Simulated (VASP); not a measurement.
# PbS (R3m) in VASP: G0W0 quasiparticle levels with PBE

Aim: the G0W0 quasiparticle levels of PbS with PBE.

All numbers are computed with VASP 6.6.1; they aren't measurements. Logs are shortened: lines on timing, memory, paths and dates and some standing lists are left out, and cuts for length are marked.

## (1) The cell of the first run

It takes space group R3m (No. 160, trigonal). The conventional cell has a = 4.225 Å, b = 4.225 Å, c = 10.356 Å, α = 90.00°, β = 90.00°, γ = 120.00°. Pb (site symmetry 3m) has 6 S at 2.96 to 3.02 Å within 3.9 Å. Within 3.9 Å of S (site symmetry 3m) lie 6 Pb at 2.96 to 3.02 Å.

## (2) G0W0 quasiparticle levels, PBE

POSCAR reads:

```
PbS
1.0
    2.1126617058      1.2197458045      3.4519162518
   -2.1126617058      1.2197458045      3.4519162518
    0.0000000000     -2.4394916091      3.4519162518
Pb S
1 1
Direct
    0.9805657800      0.9805657800      0.9805657800
    0.4750355500      0.4750355500      0.4750355500
```

INCAR.step1 reads:

```
PREC = Accurate
ENCUT = 500
EDIFF = 1E-8
ISMEAR = 0
SIGMA = 0.01
LREAL = F
LASPH = T
NELM = 80
ALGO = Normal
LWAVE = T
LCHARG = F
GGA = PE
```

INCAR.step2 reads:

```
PREC = Accurate
ENCUT = 500
EDIFF = 1E-8
ISMEAR = 0
SIGMA = 0.01
LREAL = F
LASPH = T
NELM = 1
ALGO = Exact
LWAVE = T
LCHARG = F
GGA = PE
NBANDS = 170
LOPTICS = T
ISTART = 1
```

INCAR.step3 reads:

```
PREC = Accurate
ENCUT = 500
EDIFF = 1E-8
ISMEAR = 0
SIGMA = 0.01
LREAL = F
LASPH = T
ALGO = EVGW0
LWAVE = F
LCHARG = F
GGA = PE
NELMGW = 1
NBANDS = 170
ENCUTGW = 120.0
NOMEGA = 48
PRECFOCK = Fast
ISTART = 1
NBANDSGW = 19
```

KPOINTS reads:

```
regular mesh
0
Gamma
  4 4 4
```

Potentials or basis: VASP PAW PBE potentials, release 64 (Pb_d_GW, S_GW).

Run with:

```console
$ cat potpaw_PBE.64/Pb_d_GW/POTCAR potpaw_PBE.64/S_GW/POTCAR > POTCAR
$ cp INCAR.step1 INCAR
$ mpirun -np 1 vasp_std > vasp.out
$ cp INCAR.step2 INCAR
$ mpirun -np 1 vasp_std > vasp.out
$ cp INCAR.step3 INCAR
$ mpirun -np 1 vasp_std > vasp.out
```

OUTCAR:

```text
PREC = Accurate
   ENCUT = 500
   EDIFF = 1E-8
   ISMEAR = 0
   LREAL = F
   LASPH = T
   GGA = PE
   NELMGW = 1
   ENCUTGW = 120.0
   PRECFOCK = Fast
   ISTART = 1

 ion  position               nearest neighbor table
   1  0.981  0.981  0.981-
   2  0.475  0.475  0.475-

  LATTYP: Found a trigonal (rhomboedric) cell.
 ALAT       =     4.2269191050
 COS(alpha) =     0.5003774362

  Lattice vectors:

 A1 = (   2.1126617058,   1.2197458045,   3.4519162518)
 A2 = (  -2.1126617058,   1.2197458045,   3.4519162518)
 A3 = (   0.0000000000,  -2.4394916091,   3.4519162518)

Analysis of symmetry for initial positions (statically):
=====================================================================
 Subroutine PRICEL returns:
 Original cell was already a primitive cell.

 Routine SETGRP: Setting up the symmetry group for a
 trigonal (rhombohedral) supercell.

 Subroutine GETGRP returns: Found  6 space group operations
 (whereof  6 operations were pure point group operations)
 out of a pool of 12 trial point group operations.

The static configuration has the point symmetry C_3v.

Analysis of symmetry for dynamics (positions and initial velocities):
=====================================================================
 Subroutine PRICEL returns:
 Original cell was already a primitive cell.

 Routine SETGRP: Setting up the symmetry group for a
 trigonal (rhombohedral) supercell.

 Subroutine GETGRP returns: Found  6 space group operations
 (whereof  6 operations were pure point group operations)
 out of a pool of 12 trial point group operations.

The dynamic configuration has the point symmetry C_3v.

 Subroutine INISYM returns: Found  6 space group operations
 (whereof  6 operations are pure point group operations),
 and found     1 'primitive' translations

----------------------------------------------------------------------------------------

                                     Primitive cell

  volume of cell :      53.3717

  direct lattice vectors                    reciprocal lattice vectors
     2.112661706  1.219745805  3.451916252     0.236668274  0.136640492  0.096564722
    -2.112661706  1.219745805  3.451916252    -0.236668274  0.136640492  0.096564722
     0.000000000 -2.439491609  3.451916252     0.000000000 -0.273280984  0.096564722

  length of vectors
     4.226919105  4.226919105  4.226919105     0.289840028  0.289840028  0.289840028

  position of ions in fractional coordinates (direct lattice)
     0.980565780  0.980565780  0.980565780
     0.475035550  0.475035550  0.475035550

  ion indices of the primitive-cell ions
   primitive index   ion index
                 1           1
                 2           2

----------------------------------------------------------------------------------------

 KPOINTS: regular mesh

Automatic generation of k-mesh.
 Grid dimensions read from file:
 generate k-points for:    4    4    4

 Generating k-lattice:

  Cartesian coordinates                     Fractional coordinates (reciprocal lattice)
     0.059167069  0.034160123  0.024141181     0.250000000  0.000000000  0.000000000
    -0.059167069  0.034160123  0.024141181     0.000000000  0.250000000  0.000000000
     0.000000000 -0.068320246  0.024141181     0.000000000  0.000000000  0.250000000

  Length of vectors
     0.072460007  0.072460007  0.072460007

  Shift w.r.t. Gamma in fractional coordinates (k-lattice)
     0.000000000  0.000000000  0.000000000

 Subroutine IBZKPT returns following result:
 ===========================================

 Found     13 irreducible k-points:

 Following reciprocal coordinates:
            Coordinates               Weight
  0.000000  0.000000  0.000000      1.000000
  0.250000  0.000000  0.000000      6.000000
  0.500000  0.000000  0.000000      3.000000
  0.250000  0.250000  0.000000      6.000000
  0.500000  0.250000 -0.000000     12.000000
 -0.250000  0.250000  0.000000      6.000000
  0.500000  0.500000  0.000000      3.000000
  0.250000  0.250000  0.250000      2.000000
  0.500000  0.250000  0.250000      6.000000
 -0.250000  0.250000  0.250000      6.000000
  0.500000  0.500000  0.250000      6.000000
 -0.250000  0.500000  0.250000      6.000000
  0.500000  0.500000  0.500000      1.000000
   k-points           NKPTS =     13   k-points in BZ     NKDIM =     64   number of bands    NBANDS=    170
   number of dos      NEDOS =    301   number of ions     NIONS =      2
   total plane-waves  NPLWV =  32768
   dimension x,y,z NGX =    32 NGY =   32 NGZ =   32
   dimension x,y,z NGXF=    64 NGYF=   64 NGZF=   64
   ions per type =               1   1
   NGX,Y,Z   is equivalent  to a cutoff of  12.59, 12.59, 12.59 a.u.
   NGXF,Y,Z  is equivalent  to a cutoff of  25.17, 25.17, 25.17 a.u.
 SYSTEM =  unknown system
   PREC   = accura    normal or accurate (medium, high low for compatibility)
   ISTART =      1    job   : 0-new  1-cont  2-samecut
   ICHARG =      0    charge: 1-file 2-atom 10-const
   ISPIN  =      1    spin polarized calculation?
   LNONCOLLINEAR =      F non collinear calculations
   LSORBIT =      F    spin-orbit coupling
   LASPH  =      T    aspherical Exc in radial PAW
   ENCUT  =  500.0 eV  36.75 Ry    6.06 a.u.   7.71  7.71  7.71*2*pi/ulx,y,z
   NELM   =     60;   NELMIN=  2; NELMDL=  0     # of ELM steps
   EDIFF  = 0.1E-07   stopping-criterion for ELM
   LREAL  =      F    real-space projection
   EDIFFG = 0.1E-06   stopping-criterion for IOM
   NSW    =      0    number of steps for IOM
   IBRION =     -1    ionic relax: 0-MD 1-quasi-New 2-CG
   NFREE  =      0    steps in history (QN), initial steepest desc. (CG)
   ISIF   =      0    stress and relaxation
   ISYM   =      3    0-nonsym 1-usesym 2-fastsym
   POTIM  = 0.5000    time-step for ionic-motion
   TEBEG  =    0.0;   TEEND  =   0.0 temperature during run
   PSTRESS=    0.0 pullay stress
   NELECT =      22.0000    total number of electrons
   NUPDOWN=      -1.0000    fix difference up-down
   EMIN   =  10.00;   EMAX   =-10.00  energy-range for DOS
   EFERMI =   0.00;   METHOD = LEGACY
   ISMEAR =     0;   SIGMA  =   0.01  broadening in eV -4-tet -1-fermi 0-gaus
   EFERMI_NEDOS =   21; number of points for ismear=-14 and -15
   IALGO  =     38    algorithm
   IMIX   =      4    mixing-type and parameters
     AMIX     =   0.40;   BMIX     =  1.00
     AMIX_MAG =   1.60;   BMIX_MAG =  1.00
  volume/ion in A,a.u.               =      26.69       180.08
  Fermi-wavevector in a.u.,A,eV,Ry     =   1.218369  2.302383 20.196797  1.484423
  Thomas-Fermi vector in A             =   2.353658
   LORBIT       =      0    0 simple, 1 ext, 2 COOP (PROOUT), +10 PAW based schemes
   GGA     = PE    functional components
   LHFCALC =     T    Hartree Fock is set to
   PRECFOCK=fast      Normal, Fast or Accurate (Low or Medium for compatibility)
   ENCUT4O =  -1.0   cutoff for four orbital integrals eV
   NKREDX  =     1    reduce k-point grid by
   NKREDY  =     1    reduce k-point grid by
   NKREDZ  =     1    reduce k-point grid by
   AEXX    =    1.0000 exact exchange contribution
   HFSCREEN=    0.0000 screening length (either q_TF or 0.3 A-1)
   HFSCREENC=   0.0000 screening length for correlation (either q_TF or 0.3 A-1)
   ENCUTFOCK=  -1.0 apply spherical cutoff to Coloumb kernel
   IVDW    =     0    specifies the selected vdW correction
   LEPSILON=     F    determine dielectric tensor
   LRPA    =     F    only Hartree local field effects (RPA)
   LRPAFORCE           =     F    calculate RPA forces
   ENCUTGW             = 120.0    cutoff for response function in eV
   ENCUTGWSOFT         =  96.0    soft cutoff for Coulomb kernel in GW response function in eV
   ENCUTLF             =  -1.0    cutoff for local field effects
   NELMGW              =     1    number of iterations in solving QP/BSE equation
   NELMHF              =     1    number of iterations in the inner HF iteration
   NKREDLFX            =     1    NKREDLFY  =   1   NKREDLFZ  =   1
 non-spin polarized calculation
 Gauss-broadening in eV      SIGMA  =   0.01
  energy-cutoff  :      500.00
  volume of cell :       53.37
 maximum number of plane-waves:      1363
 NGX is ok and might be reduce to    32
  NGX = 18; NGY = 18; NGZ = 18
   NGX = 15   NGY = 15   NGZ = 15
 maximum number of plane-waves:       169
 NGX is ok and might be reduce to    18

 QP shifts <psi_nk| G(iteration)W_0 |psi_nk>: iteration 1
 for sc-GW calculations column KS-energies equals QP-energies in previous step
 and V_xc(KS)=  KS-energies - (<T + V_ion + V_H > + <T+V_H+V_ion>^1  + <V_x>^1)

 k-point   1 :       0.0000    0.0000    0.0000
  band No.  KS-energies  QP-energies   sigma(KS)   V_xc(KS)     V^pw_x(r,r')   Z            occupation Imag(sigma)

      1    -135.8899    -163.2091     -29.1459       5.4447     -36.1676       0.7898       2.0000       1.4638
      2     -13.2141     -22.1075     -20.8941      -9.8438     -25.2276       0.8048       2.0000       1.0706
      3     -13.2141     -22.1075     -20.8941      -9.8438     -25.2276       0.8048       2.0000       1.0706
      4     -13.2141     -22.1075     -20.8941      -9.8438     -25.2276       0.8048       2.0000       1.0706
      5     -13.1974     -22.0942     -20.9433      -9.8820     -25.3338       0.8043       2.0000       1.0933
      6     -13.1974     -22.0942     -20.9433      -9.8820     -25.3338       0.8043       2.0000       1.0933
[... 11 lines left out ...]
     18      12.2462      12.5201      -6.1062      -6.4293      -1.7189       0.8477       0.0000      -0.9096
     19      12.6065      12.9520      -9.5717      -9.9862      -5.0905       0.8336       0.0000      -0.9462

 k-point   2 :       0.2500    0.0000    0.0000
  band No.  KS-energies  QP-energies   sigma(KS)   V_xc(KS)     V^pw_x(r,r')   Z            occupation Imag(sigma)

      1    -135.8899    -163.2161     -29.1459       5.4447     -36.1676       0.7900       2.0000       1.4639
      2     -13.2161     -22.1104     -20.9110      -9.8674     -25.2850       0.8054       2.0000       1.0943
      3     -13.2161     -22.1104     -20.9110      -9.8674     -25.2850       0.8054       2.0000       1.0943
      4     -13.2118     -22.1075     -20.8930      -9.8436     -25.2282       0.8051       2.0000       1.0729
      5     -13.1885     -22.0989     -20.9404      -9.8649     -25.2962       0.8045       2.0000       1.0786
      6     -13.1885     -22.0989     -20.9404      -9.8649     -25.2962       0.8045       2.0000       1.0786
[... 11 lines left out ...]
     18      15.3114      15.7476      -7.7655      -8.2759      -3.0537       0.8547       0.0000      -1.1642
     19      15.5444      16.2478      -9.5980     -10.4294      -4.6503       0.8461       0.0000      -1.2586
[... 211 lines left out ...]
      1    -135.8897    -163.2388     -29.1461       5.4458     -36.1675       0.7906       2.0000       1.4640
      2     -13.2971     -21.9646     -20.7156      -9.9508     -25.2264       0.8052       2.0000       1.1947
      3     -13.1987     -22.1024     -20.9111      -9.8473     -25.2466       0.8048       2.0000       1.0713
      4     -13.1987     -22.1024     -20.9111      -9.8473     -25.2466       0.8048       2.0000       1.0713
      5     -13.1956     -22.1015     -20.9483      -9.8856     -25.3436       0.8050       2.0000       1.1048
      6     -13.1577     -22.0904     -20.9703      -9.8585     -25.2999       0.8039       2.0000       1.0630
[... 11 lines left out ...]
     18      15.6280      16.7342      -9.2488     -10.5754      -4.1744       0.8338       0.0000      -1.2244
     19      16.1807      17.0526     -10.0112     -11.0441      -4.9667       0.8441       0.0000      -1.2176

 k-point  13 :       0.5000    0.5000    0.5000
  band No.  KS-energies  QP-energies   sigma(KS)   V_xc(KS)     V^pw_x(r,r')   Z            occupation Imag(sigma)

      1    -135.8898    -163.2329     -29.1460       5.4454     -36.1675       0.7905       2.0000       1.4640
      2     -13.2289     -22.1180     -20.9021      -9.8731     -25.2912       0.8060       2.0000       1.1095
      3     -13.2289     -22.1180     -20.9021      -9.8731     -25.2912       0.8060       2.0000       1.1095
      4     -13.2108     -22.1027     -20.8869      -9.8426     -25.2236       0.8051       2.0000       1.0762
      5     -13.1683     -22.0924     -20.9635      -9.8658     -25.3101       0.8041       2.0000       1.0725
      6     -13.1683     -22.0924     -20.9635      -9.8658     -25.3101       0.8041       2.0000       1.0725
[... 11 lines left out ...]
     18      13.9924      14.6822      -8.6873      -9.5060      -4.0489       0.8426       0.0000      -1.0478
     19      15.9879      16.2429      -8.0661      -8.3620      -3.1250       0.8618       0.0000      -1.3499
```

Run time: 15 min. Hardware: 1 thread of Intel Xeon Platinum 8488C (Sapphire Rapids), shared host; peak memory 0.73 GiB.

Results:

```
Quasiparticle gap                                   : 1.41 eV
Least direct quasiparticle gap                      : 1.41 eV
Band gap of the starting levels on the mesh         : 0.46 eV
Least direct gap of the starting levels on the mesh : 0.46 eV
```

Caveat: the k points lie up to 0.46 Å⁻¹ apart; screening cutoff and mesh are small and nothing is extrapolated, so the quasiparticle values aren't converged; spin-orbit coupling is left out, which moves the levels of the heavy elements.

A second look at the settings:

There is a warning in the output of the VASP run above:

```
Automatic setting of frequency mesh for GW failed. Frequency mesh
properly not suitable for determining QP energies. Consider
increasing number of kpoints.
```

The frequency grid, with NOMEGA = 48 and OMEGAMAX left to VASP, is too coarse for a Kohn–Sham gap of 0.46 eV. The warning speaks of k-points, but it appears when OMEGAMAX/NOMEGA is more than about half the Kohn–Sham gap, and a denser frequency grid ends it on the same k mesh.

The run was repeated with these lines in the INCAR, all else as before:

```
NOMEGA = 144
OMEGAMAX = 30
```

The warning no longer appears. A third run, with NOMEGA = 240, tests whether that is enough.

|  | first run | second run | third run |
| --- | --- | --- | --- |
| quasiparticle gap (eV) | 1.41 | 0.73 | 0.71 |

The coarse grid made the gap 0.68 eV wider than the second run's. Refining further moves it by only 0.02 eV, so about 0.71 eV is the value to keep from these settings. The k mesh, the bands and the response cutoff are unchanged, so this says nothing about their convergence.

All runs used VASP 6.6.1, the later ones in a build with local bug fixes that don't change this comparison. The second took 12 min on one core of an Intel Xeon Platinum 8259CL, on a shared host.
